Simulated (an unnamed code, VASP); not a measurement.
**Cross-check of TiTe2 between VASP and the unnamed code**

Aim: how closely do two programs agree when they are given the same cell, functional and k mesh? The cell is taken from a series of runs on this material, whose earlier steps may have relaxed, scaled, displaced or heated it; both programs get it as it stands.

Program: the unnamed code. Level of theory: plane waves, with VASP 6.6.1 beside it; PBE. Results are calculated unless marked as measured.

## Step 1: Starting point

The cell holds 3 atoms: 1 Ti and 2 Te. Cell: a = 3.754 Å, b = 3.670 Å, c = 30.424 Å, α = 90.0°, β = 90.0°, γ = 120.8°. Vacuum lies along c.

## Step 2: VASP: zone-centre phonons, PBE, pair 1

Second derivatives magnify differences that forces hide, and they need a tight electronic threshold.

Lines of VASP's logs that name or quote its potential files are left out.

INCAR reads:

```
SYSTEM = TiTe2
PREC = Accurate
ENCUT = 500
EDIFF = 1E-08
NELM = 120
ISMEAR = 1
SIGMA = 0.2
LREAL = .FALSE.
ALGO = Normal
GGA = PE
NBANDS = 18
LASPH = .TRUE.
LORBIT = 11
LWAVE = .FALSE.
LCHARG = .FALSE.
ISIF = 2
LDIPOL = .TRUE.
IDIPOL = 3
DIPOL = 0.5 0.5 0.329
LVHAR = .TRUE.
IBRION = 8
GGA_COMPAT = .FALSE.
NELMDL = -8
KPAR = 2
```

POSCAR reads:

```
TiTe2
1.0
    3.7539879042      0.0000000000      0.0000000000
   -1.8769939521      3.1535174239      0.0000000000
    0.0000000000      0.0000000000     30.4240000000
Ti Te
1 2
Direct
    0.0000000000      0.0000000000      0.3286878780
    0.3359362933      0.6718725866      0.3867835021
    0.6640637067      0.3281274134      0.2705922539
```

KPOINTS reads:

```
Automatic mesh
0
Gamma
12 12 1
0 0 0
```

PAW data sets: Ti_sv and Te (PBE family, release 64).

Launch:

```sh
$ mpirun -np 2 vasp_std
```

Numbers of over 12 decimals in the logs are rounded to 6 here.

The log of the run:

```text
[banner, memory and clock lines left out]
running    2 mpi-ranks, on    1 nodes
 distrk:  each k-point on    1 cores,    2 groups
 distr:  one band on    1 cores,    1 groups

 POSCAR found type information on POSCAR TiTe
 POSCAR found :  2 types and       3 ions
 LDA part: xc-table for (Slater+PW92), standard interpolation
 POSCAR, INCAR and KPOINTS ok, starting setup
 FFT: planning ... GRIDC
 FFT: planning ... GRID_SOFT
 FFT: planning ... GRID
 WAVECAR not read
 entering main loop
       N       E                     dE             d eps       ncg     rms          rms(c)
DAV:   1     0.147630794943E+03    0.14763E+03   -0.99580E+03  1900   0.940E+02
DAV:   2     0.125858601000E+01   -0.14637E+03   -0.14403E+03  2038   0.222E+02
DAV:   3    -0.171973076208E+02   -0.18456E+02   -0.18346E+02  2830   0.708E+01
DAV:   4    -0.182697852211E+02   -0.10725E+01   -0.10681E+01  2100   0.170E+01
DAV:   5    -0.183797893864E+02   -0.11000E+00   -0.10995E+00  2478   0.425E+00
DAV:   6    -0.183807328430E+02   -0.94346E-03   -0.94336E-03  2236   0.513E-01
DAV:   7    -0.183807608636E+02   -0.28021E-04   -0.28020E-04  2402   0.792E-02
DAV:   8    -0.183807610992E+02   -0.23556E-06   -0.23533E-06  2230   0.798E-03    0.121E+01
DAV:   9    -0.183853604535E+02   -0.45994E-02   -0.36649E+01  1854   0.392E+01    0.150E+01
DAV:  10    -0.166384882396E+02    0.17469E+01   -0.37842E+01  1972   0.365E+01    0.620E+00
DAV:  11    -0.162445570095E+02    0.39393E+00   -0.14406E+00  1738   0.849E+00    0.249E+00
DAV:  12    -0.161855205515E+02    0.59036E-01   -0.80649E-01  2150   0.586E+00    0.140E+00
DAV:  13    -0.161760691244E+02    0.94514E-02   -0.19800E-01  1924   0.347E+00    0.740E-01
DAV:  14    -0.161718803469E+02    0.41888E-02   -0.43104E-02  1732   0.160E+00    0.275E-01
[...]
DAV:  25    -0.161714957546E+02   -0.75493E-05   -0.51650E-07  1798   0.412E-03    0.655E-04
DAV:  26    -0.161714981617E+02   -0.24072E-05   -0.50086E-08  1644   0.852E-04    0.999E-04
DAV:  27    -0.161714998591E+02   -0.16973E-05   -0.27263E-08  1574   0.474E-04    0.669E-04
DAV:  28    -0.161715003730E+02   -0.51392E-06   -0.42008E-09  1530   0.331E-04    0.309E-04
DAV:  29    -0.161715007045E+02   -0.33148E-06   -0.54871E-09  1504   0.415E-04    0.187E-04
DAV:  30    -0.161715007725E+02   -0.68027E-07   -0.10238E-11  1312   0.132E-04    0.143E-04
DAV:  31    -0.161715007886E+02   -0.16115E-07    0.54666E-10  1038   0.644E-05    0.675E-05
DAV:  32    -0.161715007964E+02   -0.78071E-08    0.57825E-10  1074   0.672E-05
   1 F= -.16171501E+02 E0= -.16173005E+02  d E =0.451208E-02
 Linear response reoptimize wavefunctions to high precision
DAV:   1    -0.161715007995E+02   -0.30623E-08    0.62235E-10  1176   0.378E-05
DAV:   2    -0.161715007995E+02   -0.25466E-10    0.65745E-10   992   0.138E-05
 Linear response DOF=           6
 Linear response progress:
  Degree of freedom:   1/  6
       N       E                     dE             d eps       ncg     rms          rms(c)
RMM:   1    -0.749451626910E+00   -0.74945E+00    0.99624E+00  1565   0.134E+02
RMM:   2    -0.705365945545E+00    0.44086E-01   -0.43950E-01  2688   0.511E+00    0.203E-01
RMM:   3    -0.702586197294E+00    0.27797E-02   -0.23499E-02  3023   0.111E+00    0.104E-01
RMM:   4    -0.702976521241E+00   -0.39032E-03   -0.16098E-02  3602   0.499E-01    0.385E-02
RMM:   5    -0.704311400472E+00   -0.13349E-02   -0.10298E-03  3689   0.167E-01    0.182E-02
RMM:   6    -0.705004364166E+00   -0.69296E-03   -0.30419E-04  3632   0.760E-02    0.975E-03
RMM:   7    -0.705002222208E+00    0.21420E-05   -0.54005E-05  3686   0.355E-02    0.330E-03
RMM:   8    -0.704951511951E+00    0.50710E-04   -0.17616E-05  3909   0.174E-02    0.122E-03
RMM:   9    -0.704980423788E+00   -0.28912E-04   -0.72839E-06  3945   0.844E-03    0.339E-04
RMM:  10    -0.704976680638E+00    0.37431E-05   -0.42132E-06  4063   0.467E-03    0.191E-04
RMM:  11    -0.704984184302E+00   -0.75037E-05   -0.27901E-06  4018   0.287E-03    0.118E-04
RMM:  12    -0.704983792985E+00    0.39132E-06   -0.24198E-06  4169   0.187E-03    0.752E-05
[...]
RMM:   7    -0.700995104052E+00   -0.44154E-03   -0.65844E-05  3539   0.460E-02    0.544E-03
RMM:   8    -0.700867769168E+00    0.12733E-03   -0.24672E-05  4037   0.222E-02    0.178E-03
RMM:   9    -0.700839920779E+00    0.27848E-04   -0.11200E-05  4077   0.109E-02    0.113E-03
RMM:  10    -0.700857749650E+00   -0.17829E-04   -0.80283E-06  4088   0.586E-03    0.469E-04
RMM:  11    -0.700869749015E+00   -0.11999E-04   -0.59829E-06  4090   0.364E-03    0.194E-04
RMM:  12    -0.700877092278E+00   -0.73433E-05   -0.48873E-06  4075   0.244E-03    0.752E-05
RMM:  13    -0.700877218205E+00   -0.12593E-06   -0.46573E-06  4229   0.175E-03    0.431E-05
RMM:  14    -0.700876613613E+00    0.60459E-06   -0.42213E-06  4221   0.136E-03    0.295E-05
RMM:  15    -0.700876091242E+00    0.52237E-06   -0.36950E-06  4140   0.113E-03    0.724E-05
RMM:  16    -0.700876111209E+00   -0.19966E-07   -0.33783E-06  4142   0.973E-04    0.656E-05
RMM:  17    -0.700876433440E+00   -0.32223E-06   -0.30489E-06  4000   0.863E-04    0.602E-05
RMM:  18    -0.700876446133E+00   -0.12693E-07   -0.27888E-06  4263   0.780E-04    0.704E-05
 first order change of Fermi-energy   0.63672E-02
 force on displaced ion       1 direction 2 :   0.000  -3.957  -0.422
[...]
RMM:  23    -0.709325475683E+00   -0.70783E-07   -0.28834E-06  3881   0.166E-03    0.167E-04
RMM:  24    -0.709325553393E+00   -0.77710E-07   -0.21994E-06  3891   0.151E-03    0.190E-04
RMM:  25    -0.709325616140E+00   -0.62747E-07   -0.20965E-06  3805   0.138E-03    0.210E-04
RMM:  26    -0.709325663178E+00   -0.47038E-07   -0.21927E-06  4056   0.127E-03    0.237E-04
RMM:  27    -0.709325730604E+00   -0.67426E-07   -0.14049E-06  3499   0.118E-03    0.253E-04
RMM:  28    -0.709325780957E+00   -0.50353E-07   -0.15670E-06  3671   0.110E-03    0.273E-04
RMM:  29    -0.709325816353E+00   -0.35396E-07   -0.11109E-06  3628   0.102E-03    0.301E-04
RMM:  30    -0.709325845753E+00   -0.29400E-07   -0.12384E-06  4176   0.966E-04    0.299E-04
 first order change of Fermi-energy   0.80999E-01
 force on displaced ion       1 direction 3 :  -0.000  -0.308 -27.530
 Linear response progress:
  Degree of freedom:   4/  6
       N       E                     dE             d eps       ncg     rms          rms(c)
RMM:   1    -0.419909581906E-01   -0.41991E-01    0.13451E-02  6374   0.107E+00
RMM:   2    -0.406337220316E-01    0.13572E-02   -0.38842E-03  5487   0.333E-01    0.750E-02
RMM:   3    -0.408165265443E-01   -0.18280E-03   -0.77532E-04  6185   0.127E-01    0.412E-02
RMM:   4    -0.408874536018E-01   -0.70927E-04   -0.14216E-04  6641   0.506E-02    0.316E-02
RMM:   5    -0.410176763317E-01   -0.13022E-03   -0.40439E-05  5978   0.346E-02    0.365E-03
RMM:   6    -0.410131309038E-01    0.45454E-05   -0.11527E-05  6558   0.143E-02    0.281E-03
RMM:   7    -0.410114181321E-01    0.17128E-05   -0.27035E-06  6339   0.758E-03    0.215E-03
RMM:   8    -0.410104198417E-01    0.99829E-06   -0.14443E-06  6282   0.415E-03    0.484E-04
RMM:   9    -0.410106670440E-01   -0.24720E-06   -0.18455E-06  7063   0.195E-03    0.201E-04
RMM:  10    -0.410106557237E-01    0.11320E-07    0.47266E-07  7150   0.901E-04    0.104E-04
RMM:  11    -0.410106808921E-01   -0.25168E-07   -0.62410E-07  7144   0.482E-04    0.436E-05
RMM:  12    -0.410106662333E-01    0.14659E-07    0.34906E-07  7217   0.273E-04    0.160E-05
RMM:  13    -0.410106670319E-01   -0.79861E-09   -0.25219E-07  7196   0.158E-04    0.870E-06
RMM:  14    -0.410106725577E-01   -0.55258E-08    0.69762E-08  7055   0.102E-04    0.235E-06
 first order change of Fermi-energy  -0.57207E-03
 force on displaced ion       2 direction 1 :  -3.067  -0.003  -0.001
 Linear response progress:
  Degree of freedom:   5/  6
       N       E                     dE             d eps       ncg     rms          rms(c)
RMM:   1    -0.414257034258E-01   -0.41426E-01    0.98428E-03  3732   0.106E+00
RMM:   2    -0.399026991008E-01    0.15230E-02   -0.38285E-03  3274   0.330E-01    0.685E-02
RMM:   3    -0.400814603864E-01   -0.17876E-03   -0.71985E-04  3560   0.123E-01    0.373E-02
RMM:   4    -0.401550621542E-01   -0.73602E-04   -0.15081E-04  3638   0.569E-02    0.294E-02
RMM:   5    -0.402089521318E-01   -0.53890E-04   -0.43654E-05  3245   0.436E-02    0.267E-02
RMM:   6    -0.402730420916E-01   -0.64090E-04   -0.21678E-05  3072   0.343E-02    0.373E-03
RMM:   7    -0.402706517714E-01    0.23903E-05   -0.83822E-06  3986   0.143E-02    0.243E-03
RMM:   8    -0.402680949312E-01    0.25568E-05   -0.29402E-06  4005   0.524E-03    0.103E-03
RMM:   9    -0.402671045402E-01    0.99039E-06   -0.74334E-07  3949   0.245E-03    0.286E-04
RMM:  10    -0.402669096744E-01    0.19487E-06   -0.15020E-06  4111   0.119E-03    0.179E-04
RMM:  11    -0.402669284666E-01   -0.18792E-07    0.79722E-07  4045   0.628E-04    0.623E-05
RMM:  12    -0.402669324445E-01   -0.39778E-08   -0.33448E-07  4171   0.351E-04    0.230E-05
RMM:  13    -0.402669135478E-01    0.18897E-07    0.21003E-07  4119   0.201E-04    0.117E-05
RMM:  14    -0.402669225668E-01   -0.90190E-08   -0.16833E-07  4223   0.126E-04    0.455E-06
RMM:  15    -0.402669284571E-01   -0.58903E-08    0.18233E-09  4177   0.854E-05    0.212E-06
 first order change of Fermi-energy  -0.92963E-02
 force on displaced ion       2 direction 2 :   0.000  -2.982  -0.221
 Linear response progress:
  Degree of freedom:   6/  6
       N       E                     dE             d eps       ncg     rms          rms(c)
RMM:   1    -0.111904061277E+00   -0.11190E+00   -0.82057E-02  3276   0.230E+00
RMM:   2    -0.818710475036E-01    0.30033E-01   -0.25757E-02  3273   0.591E-01    0.287E-01
RMM:   3    -0.769245454016E-01    0.49465E-02   -0.18204E-02  3206   0.489E-01    0.173E-01
RMM:   4    -0.751571201838E-01    0.17674E-02   -0.21459E-03  3018   0.291E-01    0.802E-02
RMM:   5    -0.751310390473E-01    0.26081E-04   -0.58554E-04  3121   0.164E-01    0.644E-02
RMM:   6    -0.751874455325E-01   -0.56406E-04   -0.20979E-04  3367   0.857E-02    0.434E-02
RMM:   7    -0.753263793847E-01   -0.13893E-03   -0.69738E-05  3716   0.449E-02    0.981E-03
RMM:   8    -0.753856543591E-01   -0.59275E-04   -0.18773E-05  3849   0.222E-02    0.381E-03
RMM:   9    -0.754429136118E-01   -0.57259E-04   -0.72929E-06  3694   0.115E-02    0.329E-03
RMM:  10    -0.754694602660E-01   -0.26547E-04   -0.20018E-06  3898   0.622E-03    0.182E-03
RMM:  11    -0.754851714198E-01   -0.15711E-04   -0.90131E-07  3793   0.324E-03    0.955E-04
RMM:  12    -0.755087979024E-01   -0.23626E-04   -0.25162E-06  3465   0.296E-03    0.741E-04
RMM:  13    -0.755097585579E-01   -0.96066E-06   -0.14132E-06  3858   0.126E-03    0.303E-04
RMM:  14    -0.755150134575E-01   -0.52549E-05   -0.11959E-06  3551   0.109E-03    0.125E-04
RMM:  15    -0.755161036211E-01   -0.10902E-05   -0.14043E-06  3655   0.914E-04    0.241E-04
RMM:  16    -0.755147878155E-01    0.13158E-05   -0.10082E-06  3639   0.611E-04    0.100E-04
RMM:  17    -0.755142388586E-01    0.54896E-06   -0.70949E-07  3797   0.295E-04    0.667E-05
RMM:  18    -0.755131848010E-01    0.10541E-05   -0.44260E-07  3680   0.247E-04    0.682E-05
RMM:  19    -0.755126269732E-01    0.55783E-06   -0.33165E-07  3839   0.158E-04    0.296E-05
RMM:  20    -0.755124481163E-01    0.17886E-06   -0.24329E-07  3937   0.103E-04    0.158E-05
RMM:  21    -0.755123936350E-01    0.54481E-07   -0.26840E-08  4104   0.689E-05    0.105E-05
RMM:  22    -0.755123896761E-01    0.39589E-08   -0.20144E-07  3835   0.566E-05    0.972E-06
RMM:  23    -0.755123828062E-01    0.68699E-08   -0.62569E-09  3858   0.473E-05    0.210E-06
 first order change of Fermi-energy   0.46229E+00
 force on displaced ion       2 direction 3 :  -0.000  -0.241  -2.883
 Linear response finished
```

From OUTCAR (step 2):

```text
ion  position               nearest neighbor table
   1  0.000  0.000  0.329-   3 2.76   2 2.76   3 2.78   3 2.78   2 2.78   2 2.78
   2  0.336  0.672  0.387-   1 2.76   1 2.78   1 2.78
   3  0.664  0.328  0.271-   1 2.76   1 2.78   1 2.78

  LATTYP: Found a base centered orthorhombic cell.
 ALAT       =     3.7539879042
 B/A-ratio  =     1.6800892834
 C/A-ratio  =     8.1044480633

 Subroutine GETGRP returns: Found  4 space group operations
 (whereof  2 operations were pure point group operations)

The static configuration has the point symmetry C_1h.
 The point group associated with its full space group is C_2h.

 Found     43 irreducible k-points:

   k-points           NKPTS =     43   k-points in BZ     NKDIM =     43   number of bands    NBANDS=     18

   dimension x,y,z NGX =    28 NGY =   28 NGZ =  224
   dimension x,y,z NGXF=    56 NGYF=   56 NGZF=  448

   ENCUT  =  500.0 eV  36.75 Ry    6.06 a.u.   6.84  6.69 55.47*2*pi/ulx,y,z

   NELECT =      24.0000    total number of electrons

 k-points in reciprocal lattice and weights: Automatic mesh
   0.00000000  0.00000000  0.00000000       0.007
   0.08333333 -0.00000000  0.00000000       0.028
   0.16666667 -0.00000000  0.00000000       0.028
   0.25000000  0.00000000  0.00000000       0.028
   0.33333333 -0.00000000  0.00000000       0.028
   0.41666667  0.00000000  0.00000000       0.028
   0.50000000  0.00000000  0.00000000       0.014
   0.00000000  0.08333333  0.00000000       0.014
   0.08333333  0.08333333  0.00000000       0.028
[...]
0.16666667  0.41666667  0.00000000       0.014
   0.00000000  0.50000000  0.00000000       0.007

 dipolmoment           0.000000      0.000000      0.000000 electrons x Angstroem

 average (electrostatic) potential at core
       1 -83.7170       2 -96.2806       3 -96.2806

  Total        0.2652796      1.0316089      0.0204760      0.0000000      0.0012453      0.0000000
  in kB        1.1800761      4.5890336      0.0910859      0.0000000      0.0055396      0.0000000
  external PRESSURE =       1.9533985 kB  Pullay stress =       0.0000000 kB

  energy-cutoff  :      500.00
  volume of cell :      360.17
      direct lattice vectors                 reciprocal lattice vectors
     3.753987904  0.000000000  0.000000000     0.266383384  0.158553112  0.000000000
    -1.876993952  3.153517424  0.000000000     0.000000000  0.317106223  0.000000000
     0.000000000  0.000000000 30.424000000     0.000000000  0.000000000  0.032868788

 POSITION                                       TOTAL-FORCE (eV/Angst)
 -----------------------------------------------------------------------------------
      0.00000      0.00000     10.00000         0.000000      0.000000      0.000000
      0.00000      2.11876     11.76750        -0.000000      0.000471      0.009165
      1.87699      1.03476      8.23250         0.000000     -0.000471     -0.009165
 -----------------------------------------------------------------------------------
    total drift:                               -0.000000      0.000002     -0.000011

 Eigenvectors and eigenvalues of the dynamical matrix
 ----------------------------------------------------

   1 f  =   12.017219 THz    75.506412 2PiTHz  400.851268 cm-1    49.699201 meV
             X         Y         Z           dx          dy          dz
      0.000000  0.000000 10.000000     0.000000    0.016679    0.987224
      0.000000  2.118762 11.767501     0.000000   -0.005167   -0.111931
      1.876994  1.034756  8.232499    -0.000000   -0.005167   -0.111931

   2 f  =    5.149330 THz    32.354193 2PiTHz  171.763151 cm-1    21.295907 meV
             X         Y         Z           dx          dy          dz
      0.000000  0.000000 10.000000     0.918111   -0.000000   -0.000000
      0.000000  2.118762 11.767501    -0.280243   -0.000000   -0.000000
      1.876994  1.034756  8.232499    -0.280243   -0.000000    0.000000

   3 f  =    4.897958 THz    30.774780 2PiTHz  163.378306 cm-1    20.256319 meV
             X         Y         Z           dx          dy          dz
      0.000000  0.000000 10.000000     0.000000    0.916735   -0.021864
      0.000000  2.118762 11.767501    -0.000000   -0.281657   -0.015115
      1.876994  1.034756  8.232499    -0.000000   -0.281657   -0.015115

   4 f  =    4.076092 THz    25.610840 2PiTHz  135.963785 cm-1    16.857353 meV
             X         Y         Z           dx          dy          dz
      0.000000  0.000000 10.000000    -0.000000   -0.000000    0.000000
      0.000000  2.118762 11.767501     0.000000   -0.033078   -0.706333
      1.876994  1.034756  8.232499    -0.000000    0.033078    0.706333

   5 f  =    2.755013 THz    17.310259 2PiTHz   91.897351 cm-1    11.393814 meV
             X         Y         Z           dx          dy          dz
      0.000000  0.000000 10.000000     0.000000   -0.000000   -0.000000
      0.000000  2.118762 11.767501    -0.000000   -0.706333    0.033078
      1.876994  1.034756  8.232499     0.000000    0.706333   -0.033078

   6 f  =    2.753985 THz    17.303797 2PiTHz   91.863048 cm-1    11.389561 meV
             X         Y         Z           dx          dy          dz
      0.000000  0.000000 10.000000    -0.000000   -0.000000   -0.000000
      0.000000  2.118762 11.767501     0.707107   -0.000000    0.000000
      1.876994  1.034756  8.232499    -0.707107    0.000000   -0.000000

   7 f/i=    0.005613 THz     0.035267 2PiTHz    0.187228 cm-1     0.023213 meV
             X         Y         Z           dx          dy          dz
      0.000000  0.000000 10.000000    -0.000000   -0.398515   -0.000083
      0.000000  2.118762 11.767501    -0.000000   -0.648531   -0.000122
      1.876994  1.034756  8.232499    -0.000000   -0.648531   -0.000122

   8 f/i=    0.006400 THz     0.040212 2PiTHz    0.213480 cm-1     0.026468 meV
             X         Y         Z           dx          dy          dz
      0.000000  0.000000 10.000000     0.396324   -0.000000   -0.000000
      0.000000  2.118762 11.767501     0.649202   -0.000000   -0.000000
      1.876994  1.034756  8.232499     0.649202   -0.000000   -0.000000

   9 f/i=    3.069570 THz    19.286680 2PiTHz  102.389847 cm-1    12.694717 meV
             X         Y         Z           dx          dy          dz
      0.000000  0.000000 10.000000    -0.000000    0.022456    0.157831
      0.000000  2.118762 11.767501    -0.000000   -0.007041    0.698028
      1.876994  1.034756  8.232499    -0.000000   -0.007041    0.698028

 ELASTIC MODULI CONTR FROM IONIC RELAXATION (kBar)
 Direction    XX          YY          ZZ          XY          YZ          ZX
 --------------------------------------------------------------------------------
 XX         -62.9227    -46.2680   -114.4253      0.0000     32.0787     -0.0000
 YY         -46.2680    -70.1906   -122.8200      0.0000    -37.0395     -0.0000
 ZZ        -114.4253   -122.8200   -249.4513      0.0000     -6.5034     -0.0000
 XY           0.0000      0.0000      0.0000    -12.1990     -0.0000     34.1416
 YZ          32.0787    -37.0395     -6.5034     -0.0000   -117.9793      0.0000
 ZX          -0.0000     -0.0000     -0.0000     34.1416      0.0000    -95.5527
 --------------------------------------------------------------------------------

 vacuum level on the upper side and lower side of the slab         2.578         2.578
```

This run has no spin polarisation, so a moment on Ti, if there is one, isn't seen. Energies printed during the response cycles are not total energies of the cell.

## Correction: the dipole correction in a response run

The input of VASP's phonon run in step 2 combines linear response (IBRION = 8) with the dipole correction (LDIPOL). VASP doesn't warn of that, but in this version the combination can spoil the modes that move atoms along the normal. The modes show it: a free slab can be moved in any direction at no cost, so three of them must be zero, yet only two lie within 10 cm⁻¹ of zero.

The rerun leaves the dipole correction out. Changes to INCAR:

```diff
-LDIPOL = .TRUE.
-IDIPOL = 3
-DIPOL = 0.5 0.5 0.329
-LVHAR = .TRUE.
-KPAR = 2
+KPAR = 8
```

KPAR shares the k points among the ranks. The runs side by side:

| run | LDIPOL |
| --- | --- |
| first run | on |
| rerun | off |
| finite displacements | on |

The modes in cm⁻¹, with imaginary ones negative and each column sorted, so that a row need not be the same vibration throughout:

| no. | first run | rerun | finite displacements |
| --- | --- | --- | --- |
| 1 | -102.4 | -0.3 | -0.1 |
| 2 | -0.2 | -0.1 | 0.0 |
| 3 | -0.2 | 0.0 | 0.0 |
| 4 | 91.9 | 91.9 | 91.7 |
| 5 | 91.9 | 91.9 | 92.0 |
| 6 | 136.0 | 135.9 | 135.9 |
| 7 | 163.4 | 162.7 | 162.3 |
| 8 | 171.8 | 171.6 | 171.1 |
| 9 | 400.9 | 270.9 | 270.7 |

Finite displacements (IBRION = 6) are an independent check, and do work with the dipole correction. Row by row, the rerun and that check differ by at most 0.5 cm⁻¹. The first run was on 2 MPI ranks of Intel Xeon Platinum 8488C (Sapphire Rapids), shared host. The new runs used another build of VASP 6.6.1, on 8 MPI ranks of AMD EPYC (Zen 3) in a virtual machine, shared host.

Row by row, the first run and the rerun differ most at no. 1 (-102.4 against -0.3 cm⁻¹) and no. 9 (400.9 against 270.9 cm⁻¹). These values supersede the first ones. Other numbers and conclusions above still rest on the first settings, and may be off too.

(Part 1 of 2 ends here.)

[Lines on the potential files, build, host, timing and source positions are cut from VASP's logs without a mark.]

[Logs are printed without paths, hosts, clocks, repeated set-up lines and the standing remarks that a program may print on its own settings, such as how far it seeks lower states.]

[Hosts, paths, dates, database ids (printed as entryN), source tags and the programs' standing remarks are cut or masked in the printed files.]

[VASP runs that did not converge can be left out without a line of their own.]
